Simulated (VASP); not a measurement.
The system is MgO.

```
Mg O
1.0
     2.93802    0.00000    0.00000
    -1.46901    2.54440    0.00000
     0.00000    0.00000    2.76007
Mg O
1 1
Direct
  0.00000 0.00000 0.00000
  0.33333 0.66667 0.50000
```

This cell differs from its parent crystal: strain +0.000 along x and y, +0.030 along z.

Base run:

```yaml
Program: VASP 6.6.1
Functional: LDA
Potentials_or_basis: VASP PAW LDA potentials, release 64 (Mg, O)
Cutoff: 520 eV
k_mesh: 9 × 9 × 8
Occupations: gaussian, width 0.05 eV
Spin: no spin polarisation
```

Its results: band gap on the k mesh 2.64 eV, indirect (least direct gap 3.08 eV); pressure -14.7 GPa.

Q: The run is repeated on the same cell with these changes: potentials or basis from VASP PAW LDA potentials, release 64 (Mg, O) to VASP PAW LDA potentials, release 64 (Mg_sv, O); cutoff from 520 eV to 600 eV; further incar settings from ALGO = Normal; EDIFF = 1e-06; NBANDS = 11 to ALGO = Normal; EDIFF = 1e-06; NBANDS = 15; valence electrons from 8 to 16. What comes out?

A: Band gap on the k mesh 2.67 eV, indirect (least direct gap 3.11 eV); pressure -13.2 GPa.

Caveats: the cutoff is under 1.25 times the usual one of these potentials, so pressure, stress and relaxed cells hold a basis-set (Pulay) error (some runs).

A k mesh can miss the band edges.

A closer look at the VASP input:

A setting needs another look in one of the VASP runs behind these results (MgO, LDA, 9×9×8 mesh, Mg_sv). ENCUT = 600 eV leaves little margin over the default cutoff (ENMAX) of the Mg_sv potential. An incomplete basis shows most in the stress, where it acts as a false pressure (Pulay stress), and so also in a relaxed cell. The usual choice for stresses is about 1.3 times the largest ENMAX.

The run was repeated with this line in the INCAR, and nothing else changed:

```
ENCUT = 650
```

|  | first run | second run |
| --- | --- | --- |
| pressure (GPa) | -13.17 | -13.48 |
| gap on the k mesh (eV) | 2.67 | 2.67 |

With the change the pressure falls by 0.31 GPa. As far as this setting goes, the second run's values are the better ones. The other settings and the input cell are as before, and weren't tested.

Both runs used VASP 6.6.1, the later one in a build with local bug fixes that don't change this comparison. The second took 6 s on one core of an Intel Xeon 6975P-C, on a shared host.

Launch command of the runs: `mpirun -np 1 vasp_std > vasp.out`
